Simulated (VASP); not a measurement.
# VSe2: structure and properties in VASP, part 2 of 2

Aim: relax VSe2 with r2SCAN, compute its properties on that cell and hold them against experiment. The start is a cell from a database of measured crystal structures.

VASP 6.6.1, plane waves and PAW; the level of theory is named at each step.

Still holding for the runs below: The cell holds one magnetic atom, so no antiferromagnetic order fits into it.

So far, moment of the cell, from the last line of the log (μB): step 2 (full relaxation (r2SCAN)) 1.06; step 5 (band structure (r2SCAN)) 1.06.

The database entry behind the starting cell differs from later determinations by our own check (c about 0.5 % long), so it need not match the best structure at ambient conditions.

### 6. Total and projected DOS (r2SCAN)

A density of states needs more k-points than a total energy; ISMEAR = -5 takes tetrahedra, and LORBIT projects the states on the PAW spheres. The mesh is finer than in the run before.

File INCAR:

```
SYSTEM = VSe2
PREC = Accurate
ENCUT = 400
EDIFF = 1E-06
NELM = 100
ISMEAR = -5
SIGMA = 0.05
LREAL = .FALSE.
ALGO = Normal
METAGGA = R2SCAN
LASPH = .TRUE.
NBANDS = 27
ISPIN = 2
MAGMOM = 1.33 -0.149 -0.149
LMAXMIX = 4
LORBIT = 11
LWAVE = .FALSE.
LCHARG = .FALSE.
KPAR = 2
NEDOS = 2001
```

File POSCAR:

```
VSe2
1.0
    3.4177643845      0.0000000000      0.0000000000
   -1.7088821922      2.9598707811      0.0000000000
    0.0000000000      0.0000000000      6.3109671920
V Se
1 2
Direct
    0.0000000000      0.0000000000      0.0000000000
    0.3333333333      0.6666666667      0.2425331786
    0.6666666667      0.3333333333      0.7574668214
```

File KPOINTS:

```
Automatic mesh
0
Gamma
11 11 5
0 0 0
```

Potentials, in the order of the species: V_sv and Se (PBE family, release 64).

Run with:

```
$ mpirun -np 2 vasp_std
```

Elapsed: 2 min, on 2 MPI ranks of Intel Xeon 6975P-C (Granite Rapids), shared host; peak memory 0.53 GiB.

With tetrahedra the forces and stress of a metal are not exact derivatives of the energy.

This step gave:

```
SCF cycles                                        : 20
irreducible k-points                              : 68
Fermi energy                                      : 4.578 eV
pressure                                          : -0.01182 GPa
moment of the cell, from the last line of the log : 1.048 μB
DOS at the Fermi level                            : 1.083 states/eV/cell
```

The density of states has structure finer than the step of the table below, so its rows give means over 1 eV, whole bins alone (the curve runs from -12.0 to 7.99 eV). Peaks (eV: height): total up -2.8: 4.18, -0.6: 2.35, 0.4: 3.85, 2.9: 2.75; total down -5.0: 2.29, -2.4: 4.63, 1.8: 12.0, 2.2: 3.86; V d up -2.8: 1.32, -0.6: 1.59, 0.4: 2.82, 2.9: 1.45; V d down -2.4: 1.54, 1.8: 10.1, 2.2: 3.12, 3.5: 1.39; Se p up -4.8: 0.813, -3.2: 0.817, -2.8: 1.48, 0.7: 1.01.

States under -12.0 eV and over 8.0 eV are left out; flat bands give spikes narrower than the energy grid, so sums over such rows miss the true count of states. Density of states against energy, zero at the Fermi level; means over each step; 7 of 10 lines; values in states/eV/cell:

| energy (eV) | total up | total down | V d up | V d down | Se p up | Se p down | V p up |
| --- | --- | --- | --- | --- | --- | --- | --- |
| -7 | 0 | 0 | 0 | 0 | 0 | 0 | 0 |
| -6 | 0.188 | 0.113 | 0.0189 | 0.00661 | 0.0621 | 0.0417 | 6.1e-4 |
| -5 | 1.28 | 1.29 | 0.137 | 0.0808 | 0.445 | 0.491 | 0.0267 |
| -4 | 0.862 | 0.761 | 0.158 | 0.0801 | 0.295 | 0.296 | 0.0183 |
| -3 | 2.02 | 1.73 | 0.636 | 0.340 | 0.689 | 0.707 | 0.0263 |
| -2 | 1.27 | 1.54 | 0.309 | 0.253 | 0.476 | 0.696 | 0.0322 |
| -1 | 1.10 | 0.569 | 0.596 | 0.0618 | 0.225 | 0.289 | 0.0143 |
| 0 | 1.74 | 0.142 | 1.26 | 0.0407 | 0.216 | 0.0571 | 0.0129 |
| 1 | 0.634 | 0.977 | 0.301 | 0.687 | 0.204 | 0.0721 | 0.00946 |
| 2 | 0.816 | 2.25 | 0.452 | 1.79 | 0.154 | 0.157 | 0.00300 |
| 3 | 1.20 | 1.64 | 0.621 | 1.01 | 0.319 | 0.292 | 0.00290 |
| 4 | 0 | 0.354 | 0 | 0.225 | 0 | 0.0658 | 0 |
| 5 | 0.00217 | 0 | 4.4e-5 | 0 | 6.4e-5 | 0 | 8.4e-5 |
| 6 | 0.319 | 0.166 | 0.0109 | 0.00808 | 0.0172 | 0.00716 | 0.0111 |
| 7 | 0.758 | 0.702 | 0.0278 | 0.0334 | 0.0472 | 0.0366 | 0.0345 |

The finer mesh and the other smearing move the Fermi level by +0.02 eV from the 8×8×4 run, a small shift, which tests the Fermi level alone. Of the states within 0.3 eV of the Fermi level, the largest shares in the PAW spheres are V d 72 % and Se p 13 %. The rest lies in smaller channels or between the spheres.

### 7. Vibrations at Γ (r2SCAN)

Zone-centre modes test whether the atoms sit at a minimum within this cell. IBRION = 6 takes the force constants from differences of forces between displaced cells, so the forces must be tight.

File INCAR:

```
SYSTEM = VSe2
PREC = Accurate
ENCUT = 400
EDIFF = 1E-08
NELM = 100
ISMEAR = 1
SIGMA = 0.2
LREAL = .FALSE.
ALGO = Normal
METAGGA = R2SCAN
LASPH = .TRUE.
NBANDS = 20
ISPIN = 2
MAGMOM = 1.33 -0.149 -0.149
LMAXMIX = 4
LORBIT = 11
LWAVE = .FALSE.
LCHARG = .FALSE.
KPAR = 2
IBRION = 6
NFREE = 2
POTIM = 0.015
ISIF = 2
NSW = 1
```

POSCAR is that of step 6.

File KPOINTS:

```
Automatic mesh
0
Gamma
13 13 6
0 0 0
```

Run with:

```
$ mpirun -np 2 vasp_std
```

The job ended after 2 h (2 MPI ranks; peak memory 2.3 GiB).

EDIFF was not reached within NELM cycles, so the run counts as unconverged.

### 8. Independent-particle dielectric function (r2SCAN)

LOPTICS sums transitions from filled to empty bands. NBANDS is raised for it.

File INCAR:

```
SYSTEM = VSe2
PREC = Accurate
ENCUT = 400
EDIFF = 1E-06
NELM = 100
ISMEAR = 0
SIGMA = 0.05
LREAL = .FALSE.
ALGO = Normal
METAGGA = R2SCAN
LASPH = .TRUE.
NBANDS = 36
ISPIN = 2
MAGMOM = 1.33 -0.149 -0.149
LMAXMIX = 4
LORBIT = 11
LWAVE = .FALSE.
LCHARG = .FALSE.
KPAR = 2
LOPTICS = .TRUE.
NEDOS = 1500
CSHIFT = 0.1
```

POSCAR is that of step 7.

File KPOINTS:

```
Automatic mesh
0
Gamma
11 11 5
0 0 0
```

Run with:

```
$ mpirun -np 2 vasp_std
```

Elapsed: 3.2 min, on 2 MPI ranks; peak memory 0.88 GiB.

These are independent-particle spectra without excitons or local fields, and fine structure depends on the mesh and on CSHIFT. The intraband (Drude) part is not in this spectrum.

Numbers from this step:

| Quantity | Value |
| --- | --- |
| SCF cycles | 25 |
| bands | 36 |
| Fermi energy | 4.561 eV |
| pressure | 0.02759 GPa |
| moment of the cell, from the last line of the log | 1.060 μB |

The imaginary dielectric function has structure finer than the step of the table below, so its rows give means over 1 eV, whole bins alone (the curve runs from 0 to 25.0 eV). Peaks (eV: height): xx 0.3: 30.9, 1.2: 27.4, 3.7: 12.4; zz 0.8: 7.58, 4.4: 12.2, 9.1: 6.92.

Imaginary dielectric function against photon energy; means over each step:

| photon energy (eV) | xx | zz |
| --- | --- | --- |
| 1 | 20.2 | 4.61 |
| 2 | 15.5 | 5.14 |
| 3 | 9.10 | 7.39 |
| 4 | 10.7 | 9.94 |
| 5 | 7.07 | 8.26 |
| 6 | 3.66 | 4.94 |
| 7 | 1.99 | 3.60 |
| 8 | 2.41 | 3.74 |
| 9 | 3.81 | 5.93 |
| 10 | 4.88 | 5.11 |
| 11 | 4.33 | 4.23 |
| 12 | 3.02 | 3.78 |
| 13 | 2.63 | 2.43 |
| 14 | 1.80 | 1.91 |
| 15 | 1.38 | 1.19 |
| 16 | 1.04 | 0.906 |
| 17 | 0.683 | 0.675 |
| 18 | 0.537 | 0.510 |
| 19 | 0.399 | 0.444 |
| 20 | 0.316 | 0.322 |
| 21 | 0.277 | 0.252 |
| 22 | 0.225 | 0.221 |
| 23 | 0.179 | 0.197 |
| 24 | 0.164 | 0.176 |

The real dielectric function by photon energy:

```
photon energy (eV)       xx       zz
                 0     54.8     16.7
                 1     24.4     8.65
                 2   -0.741     10.3
                 3     5.08     10.4
                 4    0.790     6.55
                 5    -1.82   -0.501
                 6    -1.99     1.05
                 7    0.326     1.18
                 8     1.74     2.71
                 9     2.46     2.15
                10     1.03   -0.960
                11   -0.729   -0.116
                12   -0.982    -1.58
                13    -1.09    -1.31
                14    -1.09    -1.48
                15    -1.01    -1.27
                16   -0.806   -0.954
                17   -0.722   -0.710
                18   -0.400   -0.395
                19   -0.273   -0.315
                20  -0.0923   -0.191
                21  0.00913  -0.0199
                22   0.0970    0.130
                23    0.197    0.182
                24    0.266    0.262
```

### 9. Volume scan with r2SCAN

An equation of state needs energies on both sides of the minimum, all on one mesh and cutoff.

Changes to INCAR since step 8:

```diff
@@ -11,3 +11,3 @@
 LASPH = .TRUE.
-NBANDS = 36
+NBANDS = 20
 ISPIN = 2
@@ -19,4 +19,2 @@
 KPAR = 2
-LOPTICS = .TRUE.
-NEDOS = 1500
-CSHIFT = 0.1
+ISIF = 2
```

File POSCAR:

```
VSe2
1.0
    3.3479945139      0.0000000000      0.0000000000
   -1.6739972569      2.8994483008      0.0000000000
    0.0000000000      0.0000000000      6.1821357938
V Se
1 2
Direct
    0.0000000000      0.0000000000      0.0000000000
    0.3333333333      0.6666666667      0.2425331786
    0.6666666667      0.3333333333      0.7574668214
```

File KPOINTS:

```
Automatic mesh
0
Gamma
8 8 4
0 0 0
```

Run with:

```
$ mpirun -np 2 vasp_std
```

Run time: 47 s. Hardware: 2 MPI ranks; peak memory 0.39 GiB.

The scan keeps the cell's shape and the fractional positions fixed.

Numbers from this step:

```
SCF cycles                                        : 19
bands                                             : 20
irreducible k-points                              : 35
free energy (TOTEN)                               : -45.20 eV
energy at zero smearing                           : -45.20 eV
Fermi energy                                      : 5.318 eV
pressure                                          : 6.089 GPa
moment of the cell, from the last line of the log : 1.047 μB
```

Spin moment in the PAW sphere by atom:

| atom | spin moment in the PAW sphere (μB) |
| --- | --- |
| V1 | 1.23 |
| Se2 | -0.12 |
| Se3 | -0.12 |

Force by atom:

```
atom  x (eV/Å)  y (eV/Å)  z (eV/Å)   size
  V1     0.000     0.000     0.000  0.000
 Se2     0.000     0.000     0.701  0.701
 Se3     0.000     0.000    -0.701  0.701
```

The pressure here is 6.09 GPa.

### 10. Volume scan with r2SCAN (run 2)

INCAR is that of step 9.

File POSCAR:

```
VSe2
1.0
    3.3715727169      0.0000000000      0.0000000000
   -1.6857863584      2.9198676235      0.0000000000
    0.0000000000      0.0000000000      6.2256733958
V Se
1 2
Direct
    0.0000000000      0.0000000000      0.0000000000
    0.3333333333      0.6666666667      0.2425331786
    0.6666666667      0.3333333333      0.7574668214
```

KPOINTS is that of step 9.

Run with:

```
$ mpirun -np 2 vasp_std
```

The job ended after 58 s (2 MPI ranks; peak memory 0.41 GiB; 1.7 min of CPU time).

This step gave:

```yaml
scf_cycles: 20
free_energy_toten: -45.24 eV
energy_at_zero_smearing: -45.24 eV
fermi_energy: 5.056 eV
pressure: 3.912 GPa
moment_of_the_cell_from_the_last_line_of_the_log: 1.062 μB
```

Spin moment in the PAW sphere by atom:

| atom | spin moment in the PAW sphere (μB) |
| --- | --- |
| V1 | 1.27 |
| Se2 | -0.13 |
| Se3 | -0.13 |

Force by atom:

| atom | x (eV/Å) | y (eV/Å) | z (eV/Å) | size |
| --- | --- | --- | --- | --- |
| V1 | 0.000 | 0.000 | 0.000 | 0.000 |
| Se2 | 0.000 | 0.000 | 0.444 | 0.444 |
| Se3 | 0.000 | 0.000 | -0.444 | 0.444 |

The pressure falls from 6.09 to 3.91 GPa.

The run ends at a pressure of 3.91 GPa, with forces up to 0.44 eV/Å.

### 11. Volume scan with r2SCAN (run 3)

INCAR is that of step 10.

File POSCAR:

```
VSe2
1.0
    3.3948256773      0.0000000000      0.0000000000
   -1.6974128386      2.9400052780      0.0000000000
    0.0000000000      0.0000000000      6.2686104313
V Se
1 2
Direct
    0.0000000000      0.0000000000      0.0000000000
    0.3333333333      0.6666666667      0.2425331786
    0.6666666667      0.3333333333      0.7574668214
```

KPOINTS is that of step 10.

Run with:

```
$ mpirun -np 2 vasp_std
```

The job ended after 53 s (2 MPI ranks; peak memory 0.4 GiB; 92 s of CPU time).

The pressure falls from 3.91 to 1.82 GPa.

The run ends at a pressure of 1.82 GPa, with forces up to 0.21 eV/Å.

### 12. Volume scan with r2SCAN (run 4)

INCAR is that of step 11.

File POSCAR:

```
VSe2
1.0
    3.4177643845      0.0000000000      0.0000000000
   -1.7088821922      2.9598707811      0.0000000000
    0.0000000000      0.0000000000      6.3109671920
V Se
1 2
Direct
    0.0000000000      0.0000000000      0.0000000000
    0.3333333333      0.6666666667      0.2425331786
    0.6666666667      0.3333333333      0.7574668214
```

KPOINTS is that of step 11.

Run with:

```
$ mpirun -np 2 vasp_std
```

Run time: 59 s. Hardware: 2 MPI ranks; peak memory 0.4 GiB.

The pressure falls from 1.82 to 0.01 GPa.

The run ends at a pressure of 0.01 GPa, with forces up to 0.0076 eV/Å.

### 13. Volume scan with r2SCAN (run 5)

INCAR is that of step 12.

File POSCAR:

```
VSe2
1.0
    3.4403992454      0.0000000000      0.0000000000
   -1.7201996226      2.9794731456      0.0000000000
    0.0000000000      0.0000000000      6.3527628948
V Se
1 2
Direct
    0.0000000000      0.0000000000      0.0000000000
    0.3333333333      0.6666666667      0.2425331786
    0.6666666667      0.3333333333      0.7574668214
```

KPOINTS is that of step 12.

Run with:

```
$ mpirun -np 2 vasp_std
```

It took 68 s on 2 MPI ranks; peak memory 0.41 GiB.

The pressure falls from 0.01 to -1.59 GPa.

The run ends at a pressure of -1.59 GPa, with forces up to 0.20 eV/Å.

### 14. Volume scan with r2SCAN (run 6)

INCAR is that of step 13.

File POSCAR:

```
VSe2
1.0
    3.4627401262      0.0000000000      0.0000000000
   -1.7313700630      2.9988209160      0.0000000000
    0.0000000000      0.0000000000      6.3940157578
V Se
1 2
Direct
    0.0000000000      0.0000000000      0.0000000000
    0.3333333333      0.6666666667      0.2425331786
    0.6666666667      0.3333333333      0.7574668214
```

KPOINTS is that of step 13.

Run with:

```
$ mpirun -np 2 vasp_std
```

Run time: 67 s. Hardware: 2 MPI ranks; peak memory 0.41 GiB; 2.2 min of CPU time.

Spin moment in the PAW sphere by atom:

| atom | spin moment in the PAW sphere (μB) |
| --- | --- |
| V1 | 1.39 |
| Se2 | -0.17 |
| Se3 | -0.17 |

The pressure falls from -1.59 to -3.03 GPa.

The run ends at a pressure of -3.03 GPa, with forces up to 0.38 eV/Å.

### 15. Volume scan with r2SCAN (run 7)

A prediction first. A parabola through the 6 pressures of evenly scaled cells so far, P = 0.02 -85.8 t +202 t² GPa with t = ln(V/V₁) and V₁ the volume at scale 1, gives -4.29 GPa at t = +0.0583.

INCAR is that of step 14.

File POSCAR:

```
VSe2
1.0
    3.4847963905      0.0000000000      0.0000000000
   -1.7423981952      3.0179222011      0.0000000000
    0.0000000000      0.0000000000      6.4347430708
V Se
1 2
Direct
    0.0000000000      0.0000000000      0.0000000000
    0.3333333333      0.6666666667      0.2425331786
    0.6666666667      0.3333333333      0.7574668214
```

KPOINTS is that of step 14.

Run with:

```
$ mpirun -np 2 vasp_std
```

Elapsed: 67 s, on 2 MPI ranks; peak memory 0.41 GiB.

The pressure falls from -3.03 to -4.31 GPa. The parabola predicted -4.29 GPa, +0.01 GPa off.

### 16. Side by side

Times are for 2 MPI ranks of Intel Xeon 6975P-C (Granite Rapids), shared host. The series side by side:

```csv
no.,volume scale,energy above the lowest point (meV/atom),pressure (GPa),time,memory (GiB)
1,0.94,26.18,6.089,47 s,0.39
2,0.96,11.88,3.912,58 s,0.41
3,0.98,3.34,1.819,53 s,0.4
4,1,0,0.01230,59 s,0.4
5,1.02,1.35,-1.594,68 s,0.41
6,1.04,6.71,-3.028,67 s,0.41
7,1.06,15.68,-4.305,67 s,0.41
```

### 17. Fit for r2SCAN

This step: Birch-Murnaghan fit, r2SCAN; plane waves and PAW (VASP 6.6.1).

This step runs nothing: it gathers the runs above.

Numbers from this step:

- pressure derivative of the bulk modulus: 4.998
- r.m.s. error of the fit: 2.28e-5 eV/atom
- minimum inside the sampled range: yes
- bulk modulus: 84.76 GPa
- equilibrium volume of the fit: 21.37 Å³/atom

Table of energy above the fitted minimum by volume:

```csv
volume (Å³/atom),energy above the fitted minimum (eV/atom)
20.00,0.0262
20.43,0.0119
20.86,0.00340
21.28,5.6e-5
21.71,0.00141
22.13,0.00676
22.56,0.0157
```

The fitted volume lies +0.41 % from the relaxed one. At a finite cutoff and mesh the minimum of the energy and the zero of the stress don't quite coincide, and the relaxation stops at a threshold. The atoms bear forces along the scan, since they were held; freeing them would lower the modulus.

### 18. Summary of results

| Item | Value |
| --- | --- |
| relaxed volume | 21.28 Å³/atom |
| relaxed conventional cell a, b, c | 3.418, 3.418, 6.311 Å; angles 90.0, 90.0, 120.0° |
| space group after relaxing, within 0.02 Å | P-3m1 (No. 164) |
| moment of the cell (8×8×4 mesh) | 1.06 μB |
| largest site moment (8×8×4 mesh) | 1.33 μB on V1 |
| band gap | none, a metal |
| DOS at the Fermi level | 1.08 states/eV/cell |
| bulk modulus from the fit | 84.8 GPa |
| volume from the fit | 21.4 Å³/atom |

What this shows: With r2SCAN, VSe2 relaxes to 21.28 Å³/atom in space group P-3m1, comes out as a metal, keeps moments of up to 1.33 μB (8×8×4 mesh) and has a bulk modulus of 84.8 GPa at fixed shape and positions, an upper bound. Against the listed cell the volume lies +6.8 % (a +1.9 %, c +2.9 %). Not obtained: vibrations at Γ (r2SCAN), because the run did not converge. Band structure (r2SCAN), spin up: Of the bands kept, 2 cross the Fermi level on this path. Band structure (r2SCAN), spin down: Of the bands kept, 2 cross the Fermi level on this path. Spin-orbit coupling is left out; it would split some degenerate bands. The k-sampling is coarse for a metal, so the Fermi level, moments, pressures and the shape of the cell carry errors. Only the typed magnetic starts were tried, so the magnetic ground state may differ and with it the other results. The bonds form layers, and without a dispersion term the spacing between them, and what depends on it, is unreliable. No search among competing phases was made, and a listed structure need not be the one stable at ambient conditions. All values are for a static lattice at zero temperature.

Computed beside measured:

| quantity | measured | r2SCAN |
| --- | --- | --- |
| lattice constant a (Å) | 3.356 | 3.418 (+1.8 %) |
| lattice constant c (Å) | 6.104 | 6.311 (+3.4 %) |

Measured values from arxiv:0808.1334 (2008).

Verdict: The lattice constant a is off by +1.8 %. The lattice constant c is off by +3.4 %. The magnetic state of these runs (an ordered one) need not be that of the sample, so the match is not graded. For lattice constants the calculation has a static lattice, without zero-point motion or thermal expansion.

### Getting the failed run to converge

The phonon run in step 7 didn't reach self-consistency in the 100 steps that NELM allowed. Late in its longest cycle it stood at:

```text
DAV:  98    -0.452752698257E+02   -0.36897E-04   -0.10919E-05 42004   0.335E-02    0.185E-02
DAV:  99    -0.452752825970E+02   -0.12771E-04   -0.11154E-05 46484   0.170E-02    0.185E-02
DAV: 100    -0.452752964489E+02   -0.13852E-04   -0.34333E-05 52756   0.255E-02
```

VASP says so:

```text
 -----------------------------------------------------------------------------
|                                                                             |
|           W    W    AA    RRRRR   N    N  II  N    N   GGGG   !!!           |
|           W    W   A  A   R    R  NN   N  II  NN   N  G    G  !!!           |
|           W    W  A    A  R    R  N N  N  II  N N  N  G       !!!           |
|           W WW W  AAAAAA  RRRRR   N  N N  II  N  N N  G  GGG   !            |
|           WW  WW  A    A  R   R   N   NN  II  N   NN  G    G                |
|           W    W  A    A  R    R  N    N  II  N    N   GGGG   !!!           |
|                                                                             |
|     The electronic self-consistency was not achieved in the given           |
|     number of steps (NELM). The forces and other quantities evaluated       |
|     might not be reliable so examine the results carefully. If you find     |
|     spurious results, we suggest increasing NELM, if you were close to      |
|     convergence or switching to a different ALGO or adjusting the           |
|     density mixing parameters otherwise.                                    |
|                                                                             |
 -----------------------------------------------------------------------------
```

The new tries, beside the failed run:

| run | outcome | wall time |
| --- | --- | --- |
| first run | not converged | 2 h |
| the same settings | not converged | 23 min |
| more electronic steps | not converged | 48 min |
| gentler mixing of the density and more electronic steps | not converged | 51 min |
| direct minimisation of the orbitals in place of density mixing and more electronic steps | converged | 35 min |

The first run was on 2 MPI ranks of Intel Xeon 6975P-C (Granite Rapids), shared host. The new runs used another build of VASP 6.6.1, on 32 MPI ranks of AMD EPYC (Zen 3) in a virtual machine, shared host. The input that worked differs from the first in these lines:

```diff
-NELM = 100
+NELM = 400
-ALGO = Normal
+ALGO = All
-KPAR = 2
+KPAR = 32
+ISEARCH = 1
```

KPAR shares the k points among the ranks. Started by `mpirun -np 32 vasp_std`, it ends with:

```text
SDA:  30    -0.452745865050E+02    0.46975E-09   -0.27490E-07  2240   0.687E-07   0.851E-07
 gam= 0.000 g(H,U,f)=  0.116E-07 0.520E-07 0.507E-08 ort(H,U,f) = 0.720E-08 0.718E-07 0.607E-08
 gam= 0.000 trial= 0.511  step=  0.1056 mean=  0.5105
  continued last = 0.151  step=  0.0390 harm=  0.0448 4th-ord=  0.0390
  continued last = 0.067  step=  0.0159 harm=  0.0213 4th-ord=  0.0159
  continued last = 0.030  step=  0.0090 harm=  0.0116 4th-ord=  0.0093 spline=  0.0090
  continued last = 0.013  step=  0.0035 harm=  0.0051 4th-ord=  0.0037 spline=  0.0035
  continued last = 0.006  step=  0.0008 harm=  0.0084 4th-ord=  0.0009 spline=  0.0008
  continued last = 0.003  step=  0.0030 harm= -0.0017 4th-ord=  0.0030 spline=  0.0026
  continued last = 0.004  step=  0.0022 harm=  0.0019 4th-ord=  0.0022 spline=  0.0026
  continued last = 0.002  step=  0.0018 harm=  0.0017 4th-ord=  0.0018 spline=  0.0017
  steps along line     -0.51054E-04   0.51054E-04   0.51054E+00   0.15127E+00   0.67232E-01   0.29881E-01   0.13280E-01   0.59024E-02   0.26233E-02   0.39349E-02   0.17489E-02
  energies along line   0.35059E-11  -0.35059E-11   0.49699E-07   0.71523E-08   0.26839E-08   0.58299E-09   0.28012E-09   0.41109E-09  -0.31969E-09   0.26375E-10  -0.45929E-09
 final diagonalization occupied
```

Among its results: highest mode 320.1 cm⁻¹. A cycle that is hard to converge can have several self-consistent states close together, and this doesn't show that it found the lowest.

[Lines on the potential files, build, host, timing and source positions are cut from VASP's logs without a mark.]

[Logs are printed without paths, hosts, clocks, repeated set-up lines and the standing remarks that a program may print on its own settings, such as how far it seeks lower states.]

[Hosts, paths, dates, database ids (printed as entryN), source tags and the programs' standing remarks are cut or masked in the printed files.]

[A measured line is paired with the nearest computed mode of its activity, which favours agreement.]

[In band tables of VASP the shares of atoms and orbitals are scaled to a sum of 1 inside the atoms' spheres.]
